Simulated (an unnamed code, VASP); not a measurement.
Si3Ge in VASP and in the unnamed code

File INCAR:

```
SYSTEM = Si3Ge
PREC = Accurate
ENCUT = 500
EDIFF = 1E-7
ISMEAR = 0
SIGMA = 0.1
LREAL = .False.
LASPH = .True.
NELM = 120
ALGO = Normal
ISIF = 3
LWAVE = .False.
LCHARG = .False.
GGA = PE
IBRION = 2
NSW = 100
EDIFFG = -0.01
GGA_COMPAT = .False.
NELMIN = 4
```

File KPOINTS:

```
regular mesh
0
Gamma
  18 18 6
  0 0 0
```

File POSCAR:

```
Si3Ge
1.0
    2.6638622772      0.0000000000      0.0000000000
   -1.3319311386      2.3069724042      0.0000000000
    0.0000000000      0.0000000000     10.7207339499
Si Ge
3 1
Direct
    0.0000000000      0.0000000000      0.0000000000
    0.0000000000      0.0000000000      0.2421998610
    0.0000000000      0.0000000000      0.7578001390
    0.0000000000      0.0000000000      0.5000000000
```

Input for the unnamed code:

```yaml
crystal:
  lattice:
    - [2.6638622772, 0.0, 0.0]
    - [-1.3319311386, 2.3069724042, 0.0]
    - [0.0, 0.0, 10.7207339499]
  atoms:
    - { symbol: Si, position: [0.0, 0.0, 0.0] }
    - { symbol: Si, position: [0.0, 0.0, 0.242199861] }
    - { symbol: Si, position: [0.0, 0.0, 0.757800139] }
    - { symbol: Ge, position: [0.0, 0.0, 0.5] }
basis:
  ecutwfc: 420
kpoints:
  mp_grid: { grid: [18, 18, 6] }
hamiltonian:
  xc: pbe
scf:
  occupations: { method: gaussian, width: 0.1 }
output:
  forces: true
  stress: true
  eigenvalues: true
  write_density: true
  write_potential: true
  elf: true
  volumetric_format: npy
relax:
  adjacent_minimum: "off"
  f_tol: 0.01
  max_steps: 80
  cell: { stress_tol: 0.05 }
```

Alike in both runs: task relaxation of cell and atoms; functional PBE; k mesh 18 × 18 × 6; occupations gaussian, width 0.1 eV; no spin polarisation.

|  | VASP | unnamed code |
| --- | --- | --- |
| version | VASP 6.6.1 | unnamed code |
| potentials or method | VASP PAW PBE potentials, release 64 (Si, Ge_d), cutoff 500 eV | scalar-relativistic, plane waves, PAW |
| valence electrons in the cell | 26 | 26 |

VASP gave:

```
gap on the k mesh at the Fermi level, each at its own relaxed structure (eV) : none
relaxed volume (Å³/atom)                                                     : 16.13
relaxed cell length with the largest relative difference (Å)                 : 10.148
```

**Question.** What did the unnamed code give for the same quantities?

**Answer.** gap on the k mesh at the Fermi level, each at its own relaxed structure (eV): none; relaxed volume (Å³/atom): 16.14; relaxed cell length with the largest relative difference (Å): 10.151.

A gap of «none» marks a metal or a gap that the smearing closes.

Noted on VASP's run: too few bands were computed for a metal, which may touch its energy and stress.

Cost of the runs:

|  | VASP | unnamed code |
| --- | --- | --- |
| wall time | not given | 76 s |
| run on | 1 core | 1 thread |
| processor | Intel Xeon 8259CL | Intel Xeon at 2.7 GHz |
| launch command | `mpirun -np 1 vasp_std > vasp.out` | `dft run input.yaml --threads 1 --pin off --max-ram 2560MiB --backend cpu --events-out ev --progress --plain --runs-dir out` |

Each run was timed once on a host shared with other jobs, which can slow it. The unnamed code's time covers its whole relaxation, of 6 steps. The unnamed code was a development build.

Follow-up:

There is a warning in the output of the VASP run above:

```
Your highest band is occupied at some k-points! Unless you are
performing a calculation for an insulator or semiconductor, without
unoccupied bands, you have included TOO FEW BANDS!! Please increase
the parameter NBANDS in file INCAR to ensure that the highest band
is unoccupied at all k-points. It is always recommended to include
a few unoccupied bands to accelerate the convergence of
molecular-dynamics runs (even for insulators or semiconductors),
since the presence of unoccupied bands improves wavefunction
prediction and helps to suppress 'band-crossings'.
```

With 17 bands the highest one wasn't always empty. A run without an empty band can't tell whether further states should be occupied, and if they should, its results are off.

So the calculation was run again with this line in the INCAR, all else as before:

```
NBANDS = 24
```

The warning no longer appears.

|  | first run | second run |
| --- | --- | --- |
| relaxed volume per atom (Å³) | 16.13 | 16.14 |
| relaxed length of the third cell vector (Å) | 10.148 | 10.145 |

Here the values hardly move, which could only be known by checking.

Both runs used VASP 6.6.1, the later one in a build with local bug fixes.
